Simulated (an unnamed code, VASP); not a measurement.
## MoSeS: VASP beside the unnamed code

One calculation is typed for both programs; each brings its own data sets. How far apart do they land? The cell is taken from a series of runs on this material, whose earlier steps may have relaxed, scaled, displaced or heated it; both programs get it as it stands.

Method: plane waves, with VASP 6.6.1 beside it; r2SCAN, in the unnamed code.

**1. Set-up**

The structure is trigonal, space group P-3m1 (No. 164). Conventional cell: a = 3.253 Å, b = 3.253 Å, c = 13.617 Å, α = 90.00°, β = 90.00°, γ = 120.00°. Nearest to Mo lie 3 S at 2.41 Å and 3 Se at 2.53 Å. Nearest to Se lie 3 Mo at 2.53 Å. S has 3 Mo at 2.41 Å nearest. Farther neighbours and most contacts between anions are not listed.

Structure file:

```cif
data_structure
_symmetry_space_group_name_H-M 'P 1'
_symmetry_Int_Tables_number 1
_cell_length_a 3.2525
_cell_length_b 3.2525
_cell_length_c 13.6173
_cell_angle_alpha 90.000
_cell_angle_beta 90.000
_cell_angle_gamma 120.000
_cell_volume 124.76
loop_
_atom_site_label
_atom_site_type_symbol
_atom_site_fract_x
_atom_site_fract_y
_atom_site_fract_z
_atom_site_occupancy
Mo1 Mo 0.00000 0.00000 0.25915 1
Mo2 Mo 0.00000 0.00000 0.74085 1
Se3 Se 0.66667 0.33333 0.86489 1
Se4 Se 0.33333 0.66667 0.13511 1
S5 S 0.33333 0.66667 0.37059 1
S6 S 0.66667 0.33333 0.62941 1
```

**2. VASP: G0W0 gap, r2SCAN**

Quasiparticle shifts depend on high empty states and on the cores, so they are the hardest test of two PAW sets.

Lines of VASP's logs that name or quote its potential files are left out.

The run reads the wave functions of an earlier VASP run, which isn't shown here.

INCAR reads:

```
SYSTEM = MoSeS
PREC = Accurate
ENCUT = 370
ISMEAR = 0
SIGMA = 0.01
LREAL = .FALSE.
METAGGA = R2SCAN
LASPH = .TRUE.
NBANDS = 352
ALGO = EVGW0
NELMGW = 1
ENCUTGW = 110
NOMEGA = 64
PRECFOCK = Fast
NBANDSGW = 48
LWAVE = .FALSE.
LCHARG = .FALSE.
```

POSCAR reads:

```
MoSeS
1.0
    3.2525112014      0.0000000000      0.0000000000
   -1.6262556007      2.8167573265      0.0000000000
    0.0000000000      0.0000000000     13.6172703700
Mo Se S
2 2 2
Direct
    0.0000000000      0.0000000000      0.2591477500
    0.0000000000      0.0000000000      0.7408522500
    0.6666666700      0.3333333300      0.8648875500
    0.3333333300      0.6666666700      0.1351124500
    0.3333333300      0.6666666700      0.3705878000
    0.6666666700      0.3333333300      0.6294122000
```

KPOINTS reads:

```
Automatic mesh
0
Gamma
9 9 2
0 0 0
```

Potentials, in the order of the species: Mo_sv_GW, Se_GW and S_GW (PBE family, release 64).

The run is started by

```console
> mpirun -np 16 vasp_std
```

Numbers of over 12 decimals in the logs are rounded to 6 here.

The log of the run:

```text
[banner, memory and clock lines left out]
running   16 mpi-ranks, on    1 nodes
 distrk:  each k-point on   16 cores,    1 groups
 distr:  one band on    1 cores,   16 groups

 POSCAR found type information on POSCAR MoSeS
 POSCAR found :  3 types and       6 ions
|                                                                             |
|           W    W    AA    RRRRR   N    N  II  N    N   GGGG   !!!           |
|           W    W   A  A   R    R  NN   N  II  NN   N  G    G  !!!           |
|           W    W  A    A  R    R  N N  N  II  N N  N  G       !!!           |
|           W WW W  AAAAAA  RRRRR   N  N N  II  N  N N  G  GGG   !            |
|           WW  WW  A    A  R   R   N   NN  II  N   NN  G    G                |
|           W    W  A    A  R    R  N    N  II  N    N   GGGG   !!!           |
|                                                                             |
|     For optimal performance we recommend to set                             |
|       NCORE = 2 up to number-of-cores-per-socket                            |
|     NCORE specifies how many cores store one orbital (NPAR=cpu/NCORE).      |
|     This setting can greatly improve the performance of VASP for DFT.       |
|     The default, NCORE=1 might be grossly inefficient on modern             |
|     multi-core architectures or massively parallel machines. Do your [...]  |
|     Unfortunately you need to use the default for GW and RPA                |
|     calculations (for HF NCORE is supported but not extensively tested      |
|     yet).                                                                   |
|                                                                             |

|                                                                             |
|               ----> ADVICE to this user running VASP <----                  |
|                                                                             |
|     You enforced a specific xc type in the INCAR file but a different       |
|     [... a line on the potential file left out ...]
|     I HOPE YOU KNOW WHAT YOU ARE DOING!                                     |
|                                                                             |

|                                                                             |
|           W    W    AA    RRRRR   N    N  II  N    N   GGGG   !!!           |
|           W    W   A  A   R    R  NN   N  II  NN   N  G    G  !!!           |
|           W    W  A    A  R    R  N N  N  II  N N  N  G       !!!           |
|           W WW W  AAAAAA  RRRRR   N  N N  II  N  N N  G  GGG   !            |
|           WW  WW  A    A  R   R   N   NN  II  N   NN  G    G                |
|           W    W  A    A  R    R  N    N  II  N    N   GGGG   !!!           |
|                                                                             |
|     The default for ENCUTGWSOFT is different in this version of VASP.       |
|     please manually set ENCUTGWSOFT =110 in the INCAR file.                 |
|                                                                             |

 LDA part: xc-table for (None), standard interpolation
 found WAVECAR, reading the header
 POSCAR, INCAR and KPOINTS ok, starting setup
 FFT: planning ... GRIDC
 FFT: planning ... GRID_SOFT
 FFT: planning ... GRID
 reading WAVECAR
 the WAVECAR file was read successfully
 initial charge from wavefunction

 The Fermi energy was updated, please check that it is located mid-gap
 values below the HOMO (VB) or above the LUMO (CB) will cause erroneous energies
 E-fermi :   6.2193

 calculate exact exchange contribution
 the WAVEDER file was read successfully
|                                                                             |
|           W    W    AA    RRRRR   N    N  II  N    N   GGGG   !!!           |
|           W    W   A  A   R    R  NN   N  II  NN   N  G    G  !!!           |
|           W    W  A    A  R    R  N N  N  II  N N  N  G       !!!           |
|           W WW W  AAAAAA  RRRRR   N  N N  II  N  N N  G  GGG   !            |
|           WW  WW  A    A  R   R   N   NN  II  N   NN  G    G                |
|           W    W  A    A  R    R  N    N  II  N    N   GGGG   !!!           |
|                                                                             |
|     Automatic setting of frequency mesh for GW failed. Frequency mesh       |
|     properly not suitable for determining QP energies. Consider             |
|     increasing number of kpoints.                                           |
|                                                                             |

energies w=
    0.000    0.000    0.697    0.000    1.393    0.000    2.086    0.000
    2.774    0.000    3.457    0.000    4.133    0.000    4.801    0.000
    5.460    0.000    6.111    0.000    6.753    0.000    7.387    0.000
    8.011    0.000    8.627    0.000    9.236    0.000    9.837    0.000
   10.432    0.000   11.022    0.000   11.607    0.000   12.189    0.000
   12.768    0.000   13.346    0.000   13.925    0.000   14.505    0.000
   15.087    0.000   15.674    0.000   16.267    0.000   16.867    0.000
   17.477    0.000   18.098    0.000   18.733    0.000   19.383    0.000
   20.051    0.000   20.740    0.000   21.453    0.000   22.194    0.000
   22.966    0.000   23.773    0.000   24.621    0.000   25.515    0.000
   26.462    0.000   27.469    0.000   28.546    0.000   29.701    0.000
   30.949    0.000   32.304    0.000   33.783    0.000   35.408    0.000
   37.206    0.000   39.210    0.000   41.460    0.000   44.011    0.000
   46.929    0.000   50.305    0.000   54.258    0.000   58.955    0.000
   64.627    0.000   71.613    0.000   80.428    0.000   91.888    0.000
  107.378    0.000  129.443    0.000  163.334    0.000  221.897    0.000
 responsefunction array rank=     336
 LDA part: xc-table for (None), standard interpolation

 allocating   4 responsefunctions rank=   336
 shmem allocating  64 responsefunctions rank=   336
 response function shared by NCSHMEM nodes    1
 Doing            4  frequencies on each core in blocks of           64
NQ=   1    0.0000    0.0000    0.0000,
|.........|.........|.........|.........|.........|.........|.........|.........
 performed       3557000 updates of chi_q(r,r)
[... 20 lines left out ...]
 total number of BLAS operations      32564.64 Gflops
NQ=   7    0.2222    0.1111    0.0000,
|.........|.........|.........|.........|.........|.........|.........|.........
 performed      46797000 updates of chi_q(r,r)
 total number of BLAS operations      39341.05 Gflops
NQ=   8    0.3333    0.1111    0.0000,
|.........|.........|.........|.........|.........|.........|.........|.........
 performed      55017000 updates of chi_q(r,r)
 total number of BLAS operations      46677.44 Gflops
NQ=   9    0.4444    0.1111    0.0000,
|.........|.........|.........|.........|.........|.........|.........|.........
 performed      62021000 updates of chi_q(r,r)
 total number of BLAS operations      53003.24 Gflops
NQ=  10    0.2222    0.2222    0.0000,
|.........|.........|.........|.........|.........|.........|.........|.........
 performed      69025000 updates of chi_q(r,r)
 total number of BLAS operations      58849.02 Gflops
NQ=  11    0.3333    0.2222    0.0000,
|.........|.........|.........|.........|.........|.........|.........|.........
 performed      77245000 updates of chi_q(r,r)
 total number of BLAS operations      65838.18 Gflops
NQ=  12    0.3333    0.3333    0.0000,
|.........|.........|.........|.........|.........|.........|.........|.........
 performed      81545000 updates of chi_q(r,r)
 total number of BLAS operations      69653.34 Gflops
NQ=  13    0.0000    0.0000    0.5000,
|.........|.........|.........|.........|.........|.........|.........|.........
 performed      85102000 updates of chi_q(r,r)
 total number of BLAS operations      72640.73 Gflops
NQ=  14    0.1111    0.0000    0.5000,
|.........|.........|.........|.........|.........|.........|.........|.........
 performed      92106000 updates of chi_q(r,r)
 total number of BLAS operations      78668.90 Gflops
NQ=  15    0.2222   -0.0000    0.5000,
|.........|.........|.........|.........|.........|.........|.........|.........
 performed      99110000 updates of chi_q(r,r)
 total number of BLAS operations      84478.53 Gflops
NQ=  16    0.3333   -0.0000    0.5000,
|.........|.........|.........|.........|.........|.........|.........|.........
 performed     106114000 updates of chi_q(r,r)
 total number of BLAS operations      90506.69 Gflops
NQ=  17    0.4444   -0.0000    0.5000,
|.........|.........|.........|.........|.........|.........|.........|.........
 performed     113118000 updates of chi_q(r,r)
 total number of BLAS operations      96682.78 Gflops
NQ=  18    0.1111    0.1111    0.5000,
|.........|.........|.........|.........|.........|.........|.........|.........
 performed     120122000 updates of chi_q(r,r)
 total number of BLAS operations     102710.94 Gflops
NQ=  19    0.2222    0.1111    0.5000,
|.........|.........|.........|.........|.........|.........|.........|.........
 performed     128342000 updates of chi_q(r,r)
 total number of BLAS operations     109700.10 Gflops
NQ=  20    0.3333    0.1111    0.5000,
|.........|.........|.........|.........|.........|.........|.........|.........
 performed     136562000 updates of chi_q(r,r)
 total number of BLAS operations     116861.82 Gflops
NQ=  21    0.4444    0.1111    0.5000,
|.........|.........|.........|.........|.........|.........|.........|.........
 performed     143566000 updates of chi_q(r,r)
 total number of BLAS operations     123037.90 Gflops
NQ=  22    0.2222    0.2222    0.5000,
|.........|.........|.........|.........|.........|.........|.........|.........
 performed     150570000 updates of chi_q(r,r)
 total number of BLAS operations     128992.78 Gflops
NQ=  23    0.3333    0.2222    0.5000,
|.........|.........|.........|.........|.........|.........|.........|.........
 performed     158790000 updates of chi_q(r,r)
 total number of BLAS operations     135896.44 Gflops
NQ=  24    0.3333    0.3333    0.5000,
|.........|.........|.........|.........|.........|.........|.........|.........
 performed     163090000 updates of chi_q(r,r)
 total number of BLAS operations     139508.17 Gflops
 resolving degeneracies of screened two electron integrals

 calculate QP shifts <psi_nk| G(iteration)W_0 |psi_nk>: iteration 1
 entering main loop
```

Parts of OUTCAR (step 2):

```text
ion  position               nearest neighbor table
   1  0.000  0.000  0.259-   5 2.41   5 2.41   5 2.41   4 2.53   4 2.53   4 2.53
   2  0.000  0.000  0.741-   6 2.41   6 2.41   6 2.41   3 2.53   3 2.53   3 2.53
   3  0.667  0.333  0.865-   2 2.53   2 2.53   2 2.53
   4  0.333  0.667  0.135-   1 2.53   1 2.53   1 2.53
   5  0.333  0.667  0.371-   1 2.41   1 2.41   1 2.41
   6  0.667  0.333  0.629-   2 2.41   2 2.41   2 2.41

  LATTYP: Found a hexagonal cell.
 ALAT       =     3.2525112014
 C/A-ratio  =     4.1866943807

 Subroutine GETGRP returns: Found 12 space group operations
 (whereof 12 operations were pure point group operations)

The static configuration has the point symmetry D_3d.

 Found     24 irreducible k-points:

   k-points           NKPTS =     24   k-points in BZ     NKDIM =    162   number of bands    NBANDS=    352

   dimension x,y,z NGX =    20 NGY =   20 NGZ =   90
   dimension x,y,z NGXF=    40 NGYF=   40 NGZF=  180

   ENCUT  =  370.0 eV  27.19 Ry    5.21 a.u.   5.10  5.10 21.36*2*pi/ulx,y,z

   NELECT =      52.0000    total number of electrons

  energy-cutoff  :      370.00
  volume of cell :      124.76
      direct lattice vectors                 reciprocal lattice vectors
     3.252511201  0.000000000  0.000000000     0.307454744  0.177509079  0.000000000
    -1.626255601  2.816757326  0.000000000     0.000000000  0.355018159  0.000000000
     0.000000000  0.000000000 13.617270370     0.000000000  0.000000000  0.073436157

 k-points in reciprocal lattice and weights: Automatic mesh
   0.00000000  0.00000000  0.00000000       0.006
   0.11111111  0.00000000  0.00000000       0.037
   0.22222222 -0.00000000  0.00000000       0.037
   0.33333333 -0.00000000  0.00000000       0.037
   0.44444444 -0.00000000  0.00000000       0.037
   0.11111111  0.11111111  0.00000000       0.037
   0.22222222  0.11111111  0.00000000       0.074
   0.33333333  0.11111111  0.00000000       0.074
   0.44444444  0.11111111  0.00000000       0.037
[...]
0.33333333  0.22222222  0.50000000       0.074
   0.33333333  0.33333333  0.50000000       0.012

 E-fermi :   6.2193

 QP shifts <psi_nk| G(iteration)W_0 |psi_nk>: iteration 1
 for sc-GW calculations column KS-energies equals QP-energies in previous step
 and V_xc(KS)=  KS-energies - (<T + V_ion + V_H > + <T+V_H+V_ion>^1  + <V_x>^1)
 k-point   1 :       0.0000    0.0000    0.0000
  band No.  KS-energies  QP-energies   sigma(KS)   V_xc(KS)     V^pw_x(r,r')   Z            occupation Imag(sigma)
    ...
     23       3.8189       3.8803     -15.8796     -15.9612     -17.2100       0.7526       2.0000       0.1833
     24       3.9710       3.7546     -13.5012     -13.2166     -15.4766       0.7604       2.0000       0.2193
     25       4.8751       4.8566     -15.0075     -14.9828     -15.9846       0.7489       2.0000       0.1595
     26       5.6679       5.7169     -15.9905     -16.0562     -16.7022       0.7456       2.0000       0.1178
     27       8.1042       8.6317     -14.6057     -15.3066     -10.7188       0.7525       0.0000      -0.2368
     28       8.1042       8.6317     -14.6057     -15.3066     -10.7188       0.7525       0.0000      -0.2368
     29       8.1621       8.6915     -14.6776     -15.3824     -10.7371       0.7512       0.0000      -0.2430
     30       8.1621       8.6915     -14.6776     -15.3824     -10.7371       0.7512       0.0000      -0.2430
    ...

 k-point   2 :       0.1111    0.0000    0.0000
  band No.  KS-energies  QP-energies   sigma(KS)   V_xc(KS)     V^pw_x(r,r')   Z            occupation Imag(sigma)
    ...
     23       3.7939       3.7088     -14.5099     -14.3976     -16.0742       0.7583       2.0000       0.1947
     24       4.3829       4.2322     -13.9712     -13.7738     -15.6327       0.7636       2.0000       0.1851
     25       4.8594       4.8548     -15.2022     -15.1960     -16.2267       0.7478       2.0000       0.1613
     26       5.4401       5.4769     -15.8489     -15.8982     -16.7069       0.7466       2.0000       0.1313
     27       7.7631       8.2456     -13.9309     -14.5672     -10.1832       0.7583       0.0000      -0.2289
     28       7.9117       8.4237     -14.7094     -15.3894     -10.7772       0.7530       0.0000      -0.2358
     29       7.9343       8.4541     -14.3696     -15.0566     -10.4708       0.7565       0.0000      -0.2352
     30       8.1200       8.6266     -14.8925     -15.5712     -10.9321       0.7464       0.0000      -0.2650
    ...

 k-point   3 :       0.2222   -0.0000    0.0000
  band No.  KS-energies  QP-energies   sigma(KS)   V_xc(KS)     V^pw_x(r,r')   Z            occupation Imag(sigma)
    ...
     23       3.4983       3.2603     -13.1564     -12.8435     -15.1314       0.7606       2.0000       0.2311
     24       4.1559       3.9978     -13.8105     -13.6027     -15.5656       0.7609       2.0000       0.1986
     25       4.5481       4.5581     -15.3752     -15.3886     -16.5698       0.7453       2.0000       0.1809
     26       4.8009       4.8035     -15.4709     -15.4743     -16.6472       0.7470       2.0000       0.1676
     27       7.0578       7.5079     -14.0038     -14.5984     -10.3608       0.7571       0.0000      -0.2044
     28       7.6553       8.1786     -14.9737     -15.6734     -11.0942       0.7479       0.0000      -0.2458
     29       7.6890       8.2021     -14.8659     -15.5523     -11.1292       0.7475       0.0000      -0.2367
     30       7.7738       8.2911     -14.9575     -15.6506     -11.1779       0.7464       0.0000      -0.2439
    ...

 k-point   4 :       0.3333   -0.0000    0.0000
  band No.  KS-energies  QP-energies   sigma(KS)   V_xc(KS)     V^pw_x(r,r')   Z            occupation Imag(sigma)
    ...
     23       3.8607       3.7990     -14.6955     -14.6137     -16.4222       0.7540       2.0000       0.2087
     24       3.9038       3.8494     -14.7785     -14.7063     -16.4772       0.7539       2.0000       0.2055
     25       4.1595       4.1377     -15.0081     -14.9790     -16.2965       0.7490       2.0000       0.2001
     26       4.3658       4.3415     -15.1716     -15.1391     -16.4645       0.7478       2.0000       0.1891
     27       7.1617       7.6510     -14.7960     -15.4501     -10.9531       0.7481       0.0000      -0.2234
     28       7.3776       7.9440     -15.8463     -16.6105     -11.9995       0.7412       0.0000      -0.2311
     29       7.4409       8.0087     -15.8919     -16.6582     -12.0154       0.7409       0.0000      -0.2360
     30       7.7110       8.2646     -15.7573     -16.5052     -11.6741       0.7401       0.0000      -0.2680
    ...

[... 4 further parts left out ...]
```

**A fault in the set-up: too few frequencies**

The log of VASP's run of step 2 holds a warning that should have been acted on:

```text
 -----------------------------------------------------------------------------
|                                                                             |
|           W    W    AA    RRRRR   N    N  II  N    N   GGGG   !!!           |
|           W    W   A  A   R    R  NN   N  II  NN   N  G    G  !!!           |
|           W    W  A    A  R    R  N N  N  II  N N  N  G       !!!           |
|           W WW W  AAAAAA  RRRRR   N  N N  II  N  N N  G  GGG   !            |
|           WW  WW  A    A  R   R   N   NN  II  N   NN  G    G                |
|           W    W  A    A  R    R  N    N  II  N    N   GGGG   !!!           |
|                                                                             |
|     Automatic setting of frequency mesh for GW failed. Frequency mesh       |
|     properly not suitable for determining QP energies. Consider             |
|     increasing number of kpoints.                                           |
|                                                                             |
 -----------------------------------------------------------------------------
```

With NOMEGA = 64 and the range left to VASP, the grid reaches 222 eV, and near 10 eV its points lie 0.60 eV apart. Its first step, 0.70 eV, is too large beside a starting gap of 1.10 eV. The warning suggests more k points, but the grid itself can be refined on the same mesh. Unless CSHIFT is set, fewer frequencies also mean a wider broadening of the response, and a wide broadening shifts the quasiparticle levels.

The cure is more frequencies, with the end of the grid's dense part (OMEGAMAX) set by hand. CSHIFT is fixed as well, or the broadening would change with every grid. After a fresh ground state and empty bands, the GW step runs with these changes:

```diff
-NOMEGA = 64
+NOMEGA = 384
+MAXMEM = 1400
+OMEGAMAX = 30
+CSHIFT = 0.2
```

MAXMEM only caps each rank's memory. The series that tests it:

| run | NOMEGA | OMEGAMAX (eV) | CSHIFT (eV) | spacing near 10 eV (eV) | grid warning | gap (eV) |
| --- | --- | --- | --- | --- | --- | --- |
| first run | 64 | default | default | 0.60 | yes | 1.605 |
| the same again | 64 | default | default | 0.60 | yes | 1.605 |
| test | 192 | 30 | 0.4 | 0.30 | no | 1.535 |
| test | 192 | 30 | 0.2 | 0.30 | no | 1.528 |
| rerun | 384 | 30 | 0.2 | 0.15 | no | 1.524 |

Doubling the grid from 192 to 384 points moves the gap by 4 meV, and the warning is gone. Halving the broadening from 0.4 to 0.2 eV moves it by 7 meV. That leaves about 0.02 eV of doubt from the frequency integration. The first run was on 16 MPI ranks of AMD EPYC 9R45 (Zen 5), shared host. The new runs used another build of VASP 6.6.1, on 32 MPI ranks of AMD EPYC (Zen 4) in a virtual machine, shared host.

The quasiparticle gap on this mesh is 1.52 eV, not 1.61 eV: the first grid put it 0.08 eV (5 %) too high. The smallest direct gap goes from 2.07 to 2.00 eV. Anything else that rests on VASP's first quasiparticle levels still carries the first grid's error. Convergence in the bands, the response cutoff and the k mesh is a separate matter, which this test doesn't settle.

(Part 1 of 2 ends here.)

[Lines on the potential files, build, host, timing and source positions are cut from VASP's logs without a mark.]

[Logs are printed without paths, hosts, clocks, repeated set-up lines and the standing remarks that a program may print on its own settings, such as how far it seeks lower states.]

[Hosts, paths, dates, database ids (printed as entryN), source tags and the programs' standing remarks are cut or masked in the printed files.]
